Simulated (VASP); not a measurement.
The system is SiSn5.

```xyz
6
Lattice="3.1708 0.0000 0.0000 -1.5854 2.7460 0.0000 0.0000 0.0000 17.8654" Properties=species:S:1:pos:R:3 pbc="T T T"
Si    0.0000    0.0000    0.0000
Sn    0.0000    0.0000   14.8878
Sn    0.0000    0.0000    2.9776
Sn    0.0000    0.0000    5.9551
Sn    0.0000    0.0000    8.9327
Sn    0.0000    0.0000   11.9103
```

```yaml
Program: VASP 6.6.1
Task: relaxation of cell and atoms
Functional: PBE
Potentials_or_basis: VASP PAW PBE potentials, release 64 (Si, Sn_d)
Cutoff: 600 eV
k_mesh: 6 × 6 × 1
Occupations: gaussian, width 0.1 eV
Spin: no spin polarisation
```

At the start: pressure 1.6 GPa; volume 25.93 Å³/atom.

**Question.** How do energy, volume and symmetry change on relaxing?

**Answer.** Over 13 steps the energy falls by 42.0 meV/atom and the volume is 26.58 Å³/atom (+2.5 %); space group P6/mmm (No. 191, to 0.1 Å) before and after.

Step by step:
```
step  energy change (eV)  largest force (eV/Å)  pressure (GPa)  volume (Å³)
   1              0.0000                0.7345            1.64       155.55
   2             -0.1216                0.3700            0.01       161.52
   3             -0.1233                0.3248           -0.27       162.56
   4             -0.1234                0.3372           -0.20       162.32
   5             -0.1396                0.2967           -0.18       161.95
   6             -0.1804                0.2251           -0.02       160.82
   7             -0.2302                0.2532            0.30       158.57
   8             -0.2449                0.1490           -0.07       160.11
   9             -0.2452                0.1338           -0.12       160.37
  10             -0.2509                0.0578           -0.19       160.20
  11             -0.2512                0.0541           -0.17       160.16
  12             -0.2509                0.0274            0.32       158.76
  13             -0.2522                0.0333            0.04       159.49
```

Final structure:
```xyz
6
Lattice="3.1782 0.0000 0.0000 -1.5891 2.7524 0.0000 0.0000 0.0000 18.2329" Properties=species:S:1:pos:R:3 pbc="T T T"
Si    0.0000    0.0000    0.0000
Sn    0.0000    0.0000   15.4648
Sn    0.0000    0.0000    2.7680
Sn    0.0000    0.0000    5.9145
Sn    0.0000    0.0000    9.1164
Sn    0.0000    0.0000   12.3184
```

Caveat: the k points lie up to 0.38 Å⁻¹ apart in the final cell; the highest band isn't always empty, so the run may have too few bands.

The PBE cell relaxation behind this (6 atoms in its input) needed 28 min of wall time on one MPI rank of Intel Xeon 8259CL. Command: `mpirun -np 1 vasp_std > vasp.out`. The host was shared, so the time is rough.

Refining the calculation:

There is a warning in the output of the VASP run above:

```
Your highest band is occupied at some k-points! Unless you are
performing a calculation for an insulator or semiconductor, without
unoccupied bands, you have included TOO FEW BANDS!! Please increase
the parameter NBANDS in file INCAR to ensure that the highest band
is unoccupied at all k-points. It is always recommended to include
a few unoccupied bands to accelerate the convergence of
molecular-dynamics runs (even for insulators or semiconductors),
since the presence of unoccupied bands improves wavefunction
prediction and helps to suppress 'band-crossings'.
```

With 44 bands the highest one wasn't always empty. A run without an empty band can't tell whether further states should be occupied, and if they should, its results are off.

So the calculation was run again with this line in the INCAR, all else as before:

```
NBANDS = 62
```

The warning no longer appears.

|  | first run | second run |
| --- | --- | --- |
| relaxed volume per atom (Å³) | 26.58 | 26.55 |
| relaxed length of the first cell vector (Å) | 3.178 | 3.175 |
| relaxed length of the third cell vector (Å) | 18.233 | 18.249 |

Here the values hardly move, which could only be known by checking.

Both runs used VASP 6.6.1, the later one in a build with local bug fixes. The second took 7.5 min on one core of an Intel Xeon 6975P-C, on a shared host.
